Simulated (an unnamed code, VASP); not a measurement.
# Cross-check of ZnSe (Stilleite) between VASP and the unnamed code, part 2 of 2

One calculation is typed for both programs; each brings its own data sets. How far apart do they land? The cell is taken from a series of runs on this material, whose earlier steps may have relaxed, scaled, displaced or heated it; both programs get it as it stands.

VASP 6.6.1 and the unnamed code.

So far: The starting structure; VASP: G0W0 gap, PBE, DFT+U.

## Step 3: unnamed code: G0W0 gap, PBE, DFT+U

Level of this step: the unnamed code beside VASP: G0W0 on Kohn-Sham DFT, plane waves, PBE, DFT+U (unnamed code).

The unnamed code runs on its PAW soft_1 files.

The same cell, functional and mesh now go to the unnamed code, which takes its cutoff from its data sets.

input.yaml

```yaml
crystal:
  lattice:
    - [0.0, 2.8338, 2.8338]
    - [2.8338, 0.0, 2.8338]
    - [2.8338, 2.8338, 0.0]
  atoms:
    - { symbol: Zn, position: [0.0, 0.0, 0.0] }
    - { symbol: Se, position: [0.25, 0.25, 0.25] }
kpoints:
  mp_grid: { grid: [6, 6, 6] }
hamiltonian:
  xc: pbe
  hubbard:
    projectors: ortho-atomic
    sites: [{ species: Zn, l: d, u_eff: 2.0 }]
  pseudopotentials: { kind: paw, paw: { folder: soft_1 } }
scf:
  occupations: { method: fixed }
gw:
  n_empty_bands: 189
  ecut_chi: 150.0
  qp_bands: [v2, c2]
  qp_kpoints: band_edges
  screening: { model: contour_deformation }
```

Started as:

```bash
dft run input.yaml --threads 3 --pin off --max-ram 92160MiB --backend cuda --events-out ev --progress --plain --runs-dir out --devices 1 --max-vram 13GiB
```

Numbers of over 12 decimals in the logs are rounded to 6 here.

The log of the run:

```text
GPUs: using 1 of 1 available (devices: 1).
Engine: dft, x86_64-unknown-linux-gnu
Pseudopotentials: kind: paw
Pseudopotential: Zn, paw, valence charge 12, recommended cutoff 420 eV (normal), soft_1/Zn.paw
Pseudopotential: Se, paw, valence charge 16, recommended cutoff 420 eV (normal), soft_1/Se.paw
Functional definition: PBE
  parameter kappa = 0.804
  parameter beta = 0.066725
  exchange = pbe_x(kappa = kappa, mu = beta*pi^2/3)
  correlation = pbe_c(beta = beta)
device memory: the entry about to start is reckoned to put 0.5 GiB on a device that reports 43.4 GiB free (of which the cap on the GPU budget leaves the run 13.0 GiB)
GPU FFT provider: cuFFT
GPU libraries: cuBLAS 13.8.2, cuFFT 12.4.0, cuSOLVER 12.3.4
Crystal: 2 atoms, lattice volume = 45.513 Å³
Basis set: ecut = 420 eV, 893 PW (Γ)
Bands: 18, of which v1, the nominal top of the filled ones, is band 14 counted from 1 (13 counted from 0)
Symmetry: 24 space group operations
Space group: F-43m (ITA 216), of the structure as read, at distance tolerance 3.6e-5 Å
k-points: 16 of 216 (time reversal used)
Non-local potential: Zn, projectors of the file, l = 0: 2, l = 1: 2, l = 2: 3, l = 3: 1
Non-local potential: Se, projectors of the file, l = 0: 2, l = 1: 2, l = 2: 3, l = 3: 1
PAW form: soft (Blöchl's): semilocal exchange-correlation on the pseudo side does not see the compensation charge
PAW one-centre angular grid: Zn, 590 points (default); XC on 64 Gauss nodes
PAW one-centre angular grid: Se, 590 points (default); XC on 64 Gauss nodes
Initial density: superposition of atomic densities (chi_scale 0.1, normalization cell, long waves kept (reshape's long-wave potential 0.00 eV rms))
Initial wavefunctions: pseudopotential atomic-orbital guess
GPU buffer pool allocated for 19683 grid points (all kernels)
GPU transforms: local potential and band sums: pruned to the plane-wave sphere, on 25×27×27
Functional: x = pbe(κ = 0.804, μ = 0.219515), c = pbe(β = 0.066725)
SCF iter   1: F=—  HF=-8789.858219 eV  |F-HF|=—  |Δ(HF+E_count)|=         —  Δρ=6.15e-2  dr2=1.05e0  ethr=3.10e-3  ⟨swp⟩=4.5  Hψ=1409  notcnv=0  defer=24
preconditioner: auto → none  [insulator: Δε(μ)=1.179 eV  Ē_g=13.344 eV  n_scr=14 (ndim 8)  ℏωp=23.4 eV  f_vac=0.060  ε∞_Penn≈4.1]
SCF iter   2: F=—  HF=-8789.601296 eV  |F-HF|=—  |Δ(HF+E_count)|=   2.57e-1  Δρ=2.38e-2  dr2=1.73e-1  ethr=3.10e-3  ⟨swp⟩=3.0  Hψ=637  notcnv=0  defer=25
SCF iter   3: F=—  HF=-8789.523075 eV  |F-HF|=—  |Δ(HF+E_count)|=   7.82e-2  Δρ=1.18e-2  dr2=3.38e-2  ethr=6.19e-4  ⟨swp⟩=2.0  Hψ=580  notcnv=0  defer=28
SCF iter   4: F=—  HF=-8789.517733 eV  |F-HF|=—  |Δ(HF+E_count)|=   5.34e-3  Δρ=2.44e-3  dr2=1.57e-3  ethr=1.21e-4  ⟨swp⟩=2.1  Hψ=579  notcnv=0  defer=28
SCF iter   5: F=—  HF=-8789.518079 eV  |F-HF|=—  |Δ(HF+E_count)|=   3.46e-4  Δρ=7.87e-4  dr2=2.05e-4  ethr=5.62e-6  ⟨swp⟩=2.1  Hψ=469  notcnv=0  defer=28
SCF iter   6: F=—  HF=-8789.518146 eV  |F-HF|=—  |Δ(HF+E_count)|=   6.67e-5  Δρ=6.19e-5  dr2=1.44e-6  ethr=7.31e-7  ⟨swp⟩=2.0  Hψ=546  notcnv=0  defer=28
SCF iter   7: F=—  HF=-8789.518144 eV  |F-HF|=—  |Δ(HF+E_count)|=   1.27e-6  Δρ=2.43e-5  dr2=2.95e-7  ethr=3.57e-10  ⟨swp⟩=5.9  Hψ=1320  notcnv=0
SCF iter   8: F=-8789.518144 eV  HF=-8789.518144 eV  |F-HF|=2.42e-8  |Δ(HF+E_count)|=   5.88e-8  Δρ=1.08e-5  dr2=2.94e-8  ethr=3.57e-10  ⟨swp⟩=4.0  Hψ=1064  notcnv=0
SCF 1 converged in 8 iterations: F = -8789.518144 eV  dr2 = 2.94e-8
  greatest PAW one-centre occupation: 1.000 electrons in one spin orbital (limit 2), on the Se atom at site 1 (counted from 0), in its partial waves of l = 2
device memory: the entry about to start is reckoned to put 0.6 GiB on a device that reports 45.3 GiB free (of which the cap on the GPU budget leaves the run 13.0 GiB)
NSCF: frozen V_eff on 16 k-points, pencils in batches of 32, up to order 72
the band table was solved once the SCF had ended and its energy, with any forces and stress, was formed, with the checks that follow a solve (1128 applications of the Hamiltonian). They found nothing against the state; the energy, forces and stress were not computed again (output.eigenvalues in the input reference)
device memory: the entry about to start is reckoned to put 3.3 GiB on a device that reports 43.9 GiB free (of which the cap on the GPU budget leaves the run 13.0 GiB)
NSCF: frozen V_eff on 16 k-points
G₀W₀ screening: q 1/16
[... further progress lines ...]
device memory: the entry about to start is reckoned to put 0.3 GiB on a device that reports 50.8 GiB free (of which the cap on the GPU budget leaves the run 13.0 GiB)
NSCF: frozen V_eff on 1 k-points
device memory: the entry about to start is reckoned to put 0.3 GiB on a device that reports 50.8 GiB free (of which the cap on the GPU budget leaves the run 13.0 GiB)
NSCF: frozen V_eff on 1 k-points
SCF converged after 8 iterations
Free energy (F): -8789.518144 eV
Harris-Foulkes:  -8789.518144 eV  (|F-HF|=2.42e-8)
Internal energy: -8789.518144 eV  (E = F + TS)
E sigma→0 (E₀):  -8789.518144 eV
Fermi energy:    6.501679 eV
--- Per-component energies (eV) ---
  E_band       = -397.611017
  E_kinetic    = 258.434259
  E_local      = -4840.896718  (includes V_loc(G=0)·N_el)
  E_nonlocal   = 466.334284
  E_hartree    = 2239.459620
  E_xc         = -163.558065
  E_vxc        = -141.429455  (∫ρ·V_xc dr)
  E_hubbard    = 0.013594  (on-site DFT+U / exact-exchange correction)
  E_vhub       = -9.959210  (the Hubbard potential's part of the band-sum identity)
  E_paw        = -4028.361616  (= ΣΔE_a)
  E_vpaw       = -609.018432  (= ΣTr[D̂ρ^β])
  E_aug_tail   = -0.000658  (compensation charges beyond the density's cutoff)
  E_ewald      = -2720.942845
  E_smearing   = -0.000000  (= −TS)
  E_closure    = -0.000000  (closes the sum)
  Σ components = -8789.518144   (vs F -8789.518144, Δ=0.00e0)
--- Band table (eV; the first three rows and the last of 16) ---
  k-point 0: bands = [... 10 lower, -0.5858, 6.5017, 6.5017, 6.5017, 7.8328, 12.3553, 12.3553, 12.3553]
  k-point 1: bands = [... 10 lower, -0.5874, 4.5857, 6.2508, 6.2508, 9.0931, 12.4177, 12.7572, 12.7572]
  k-point 2: bands = [... 10 lower, -0.5789, 2.4071, 5.8267, 5.8267, 9.2252, 13.0296, 13.0296, 14.1091]
  k-point 15: bands = [... 10 lower, -0.2513, 1.7970, 3.8769, 3.9775, 11.0152, 11.3506, 14.8136, 15.1481]
Occupation matrices written to <dir>
--- G₀W₀: contour deformation, 7 samples at zero and on the imaginary axis and 3 off it, 216 q-points, 189 empty bands' worth ---
  eigenvalues of the whole cell's RPA ε∞ on this k-mesh (on a slab, of 1 + 4πα/V) = 8.3035, 8.3035, 8.3035; static W/v taken at q = 0 is 0.120430
  bands read: the sum over 203 bands ends inside a degenerate multiplet in 3 slots, whose members it reads at an even weight; the widest, k=1: bands 203 to 204 (counted from 1) at 1/2 each
  gw.qp_kpoints: band_edges: 9 of 16 stored k-points solved, in 1 pass; an edge of the gap read off the rows below is read off those points alone
    valence top: of the k-points left out ik 7 came nearest to being solved in a further pass, in band 14 (counted from 1, as in the quasiparticle table): it holds the edge there only if its correction is more favourable than any solved in that band by at least 0.892 eV; those differ by 0.107 eV
    conduction bottom: of the k-points left out ik 10 came nearest to being solved in a further pass, in band 15 (counted from 1, as in the quasiparticle table): it holds the edge there only if its correction is more favourable than any solved in that band by at least 1.883 eV; those differ by 0.385 eV
    ik  band        ε_KS         Σx   Σc(E_QP)       V_xc       Z   E_QP_lin       E_QP  E_QP is
     0    13      6.5017   -21.1925     1.9693   -18.4271  0.7656     5.6875     5.7057  root
     0    14      6.5017   -21.1925     1.9693   -18.4271  0.7656     5.6875     5.7057  root
     0    15      7.8328    -9.7970    -3.7441   -13.8224  0.7934     8.1156     8.1142  root
     0    16     12.3553    -6.9682    -4.4247   -11.6445  0.7750    12.6084    12.6069  root
     1    13      6.2508   -20.7510     2.0098   -17.9300  0.7641     5.4201     5.4396  root
     1    14      6.2508   -20.7510     2.0098   -17.9300  0.7641     5.4201     5.4396  root
     1    15      9.0931    -9.9893    -3.8215   -14.0807  0.7861     9.3644     9.3630  root
     1    16     12.4177    -7.6661    -4.4051   -12.2849  0.7724    12.6325    12.6313  root
     2    13      5.8267   -20.0966     2.0985   -17.1605  0.7611     4.9671     4.9891  root
     2    14      5.8267   -20.0966     2.0985   -17.1605  0.7611     4.9671     4.9891  root
     2    15      9.2252    -8.8675    -3.9726   -13.1399  0.7888     9.5267     9.5250  root
     2    16     13.0296    -7.1664    -4.5135   -11.9126  0.7662    13.2636    13.2623  root
     3    13      5.6411   -19.8110     2.1353   -16.8272  0.7597     4.7695     4.7926  root
     3    14      5.6411   -19.8110     2.1353   -16.8272  0.7597     4.7695     4.7926  root
     3    15      9.0875    -8.9015    -3.9196   -13.1144  0.7900     9.3825     9.3808  root
     3    16     12.9354    -7.1468    -4.4196   -11.7753  0.7689    13.1454    13.1443  root
     4    13      5.8166   -20.0964     2.0964   -17.1653  0.7612     4.9600     4.9819  root
     4    14      5.8166   -20.0964     2.0964   -17.1653  0.7612     4.9600     4.9819  root
     4    15      9.8191   -10.8422    -3.8972   -15.0244  0.7789    10.1059    10.1042  root
     4    16     11.2240    -6.6716    -4.1631   -11.0117  0.7857    11.4016    11.4009  root
     6    13      4.6097   -18.9711     2.3558   -15.7539  0.7503     3.7211     3.7483  root
     6    14      5.2601   -19.2915     2.2198   -16.2047  0.7564     4.3677     4.3931  root
     6    15     10.1880    -9.2041    -4.0606   -13.5595  0.7824    10.4847    10.4829  root
     6    16     12.3127    -7.2137    -4.3307   -11.7036  0.7723    12.4725    12.4719  root
[...]
9    13      4.7758   -18.6817     2.3431   -15.4516  0.7512     3.8598     3.8888  root
     9    14      4.7758   -18.6817     2.3431   -15.4516  0.7512     3.8598     3.8888  root
     9    15      9.9698    -6.9778    -3.8063   -10.8709  0.7938    10.0567    10.0565  root
     9    16     10.4604    -8.8918    -4.0385   -13.1673  0.7815    10.6986    10.6974  root
    12    13      4.3383   -17.9602     2.4205   -14.6369  0.7462     3.4041     3.4355  root
    12    14      4.3383   -17.9602     2.4205   -14.6369  0.7462     3.4041     3.4355  root
    12    15      9.5322    -6.9933    -3.6044   -10.5752  0.7973     9.5098     9.5097  root
    12    16     10.0077    -8.9139    -3.8544   -13.0056  0.7866    10.2462    10.2451  root
```

Elapsed: 24 s, on 1 × NVIDIA H100 80GB HBM3 (shared by up to 6 runs) with 3 threads of AMD EPYC 7R13 (Zen 3), shared host; peak memory 1.2 GiB.

Reading the cycles: dr2 is the Hartree energy of the density residual (eV), the measure of convergence; HF is the Harris–Foulkes estimate of the energy, which meets the free energy F at convergence.

## Step 4: Comparison

Known differences besides the potentials themselves: U acts on the PAW sphere in VASP and on atomic orbitals in the unnamed code, so only states and trends compare; fixed occupations in the unnamed code, narrow Gaussian smearing in VASP; the data sets hold 28 valence electrons in the unnamed code (on its PAW soft_1 files) and 26 in VASP; the cutoff is 420 eV in the unnamed code and 430 eV in VASP; the unnamed code integrates over frequency by contour deformation, VASP on a grid of NOMEGA points; the unnamed code's G0W0 levels solve the quasiparticle equation, VASP's are linearised. Total energies have different zeros and are not compared.

Both answers:

```csv
quantity,unnamed code,VASP,difference
G0W0 gap on the mesh (eV),2.41,2.71,-0.30
Kohn-Sham gap under it (eV),1.33,1.36,-0.02
```

VASP's log warns that its frequency grid doesn't suit quasiparticle energies on this mesh.

## Step 5: Outcome

```yaml
difference_in_g0w0_gap_on_the_mesh_g0w0_gap_pbe_dft_u: -0.30 eV
```

In words: The difference in G0W0 gap on the mesh is -0.30 eV (G0W0 gap, PBE, DFT+U). The data sets hold unlike numbers of valence electrons (28 in the unnamed code and 26 in VASP), so part of the differences comes from the potentials. Part of the difference in the G0W0 gap can come from VASP's linearised levels. How closely two codes agree says nothing of how well the functional describes the real material.

## Correction: the frequency grid was too coarse

The run discussed here is shown in an earlier part, not in this one.

The log of VASP's G0W0 run holds a warning that should have been acted on:

```text
 -----------------------------------------------------------------------------
|                                                                             |
|           W    W    AA    RRRRR   N    N  II  N    N   GGGG   !!!           |
|           W    W   A  A   R    R  NN   N  II  NN   N  G    G  !!!           |
|           W    W  A    A  R    R  N N  N  II  N N  N  G       !!!           |
|           W WW W  AAAAAA  RRRRR   N  N N  II  N  N N  G  GGG   !            |
|           WW  WW  A    A  R   R   N   NN  II  N   NN  G    G                |
|           W    W  A    A  R    R  N    N  II  N    N   GGGG   !!!           |
|                                                                             |
|     Automatic setting of frequency mesh for GW failed. Frequency mesh       |
|     properly not suitable for determining QP energies. Consider             |
|     increasing number of kpoints.                                           |
|                                                                             |
 -----------------------------------------------------------------------------
```

The input set NOMEGA = 64 and nothing else about the grid, which reaches 303 eV with a spacing of 1.28 eV near 10 eV. Its first step, 1.35 eV, is too large beside a starting gap of 1.36 eV. The warning suggests more k points, but the grid itself can be refined on the same mesh. A coarse grid also brings a wide broadening, because the default CSHIFT goes as OMEGAMAX/NOMEGA, and that shifts the quasiparticle levels.

The cure is more frequencies, with the end of the grid's dense part (OMEGAMAX) set by hand. CSHIFT is fixed as well, or the broadening would change with every grid. After a fresh ground state and empty bands, the GW step runs with these changes:

```diff
-NOMEGA = 64
+NOMEGA = 384
+MAXMEM = 1400
+OMEGAMAX = 30
+CSHIFT = 0.2
```

MAXMEM only caps each rank's memory. Started by `mpirun -np 16 vasp_std`, it gives these band edges in OUTCAR:

```text
 k-point   1 :       0.0000    0.0000    0.0000
  band No.  KS-energies  QP-energies   sigma(KS)   V_xc(KS)     V^pw_x(r,r')   Z            occupation Imag(sigma)
    ...
     13       2.5249       1.7867     -15.6844     -14.7159     -17.4506       0.7621       2.0000       0.0316
     14       3.8801       4.1686     -10.6709     -11.0358      -7.0231       0.7906       0.0000      -0.0389
```

All runs of the test:

| run | NOMEGA | OMEGAMAX (eV) | CSHIFT (eV) | spacing near 10 eV (eV) | grid warning | gap (eV) |
| --- | --- | --- | --- | --- | --- | --- |
| first run | 64 | default | default | 1.28 | yes | 2.711 |
| the same again | 64 | default | default | 1.28 | yes | 2.711 |
| test | 192 | 30 | 0.4 | 0.30 | no | 2.403 |
| test | 192 | 30 | 0.2 | 0.30 | no | 2.380 |
| rerun | 384 | 30 | 0.2 | 0.15 | no | 2.382 |

Doubling the grid from 192 to 384 points moves the gap by 2 meV, and the warning is gone. Halving the broadening from 0.4 to 0.2 eV moves it by 23 meV. That leaves about 0.02 eV of doubt from the frequency integration. The first run was on 8 MPI ranks of AMD EPYC 9R45 (Zen 5), shared host. The new runs used another build of VASP 6.6.1, on 16 MPI ranks of AMD EPYC (Zen 3) in a virtual machine, shared host.

The quasiparticle gap on this mesh is 2.38 eV, not 2.71 eV: the first grid put it 0.33 eV (14 %) too high. The GW correction to the starting gap is +1.03 eV in place of +1.36 eV. Anything else that rests on VASP's first quasiparticle levels still carries the first grid's error. Convergence in the bands, the response cutoff and the k mesh is a separate matter, which this test doesn't settle.

Beside the unnamed code, whose run is unchanged:

| quantity (eV) | unnamed code | VASP, first | VASP, rerun | difference, first | difference, rerun |
| --- | --- | --- | --- | --- | --- |
| G0W0 gap | 2.41 | 2.71 | 2.38 | -0.30 | +0.03 |

The two programs' G0W0 gaps were 0.30 eV apart, and now are 0.03 eV apart. Most of the first difference came from VASP's frequency grid.

[Lines on the potential files, build, host, timing and source positions are cut from VASP's logs without a mark.]

[Logs are printed without paths, hosts, clocks, repeated set-up lines and the standing remarks that a program may print on its own settings, such as how far it seeks lower states.]

[Hosts, paths, dates, database ids (printed as entryN), source tags and the programs' standing remarks are cut or masked in the printed files.]
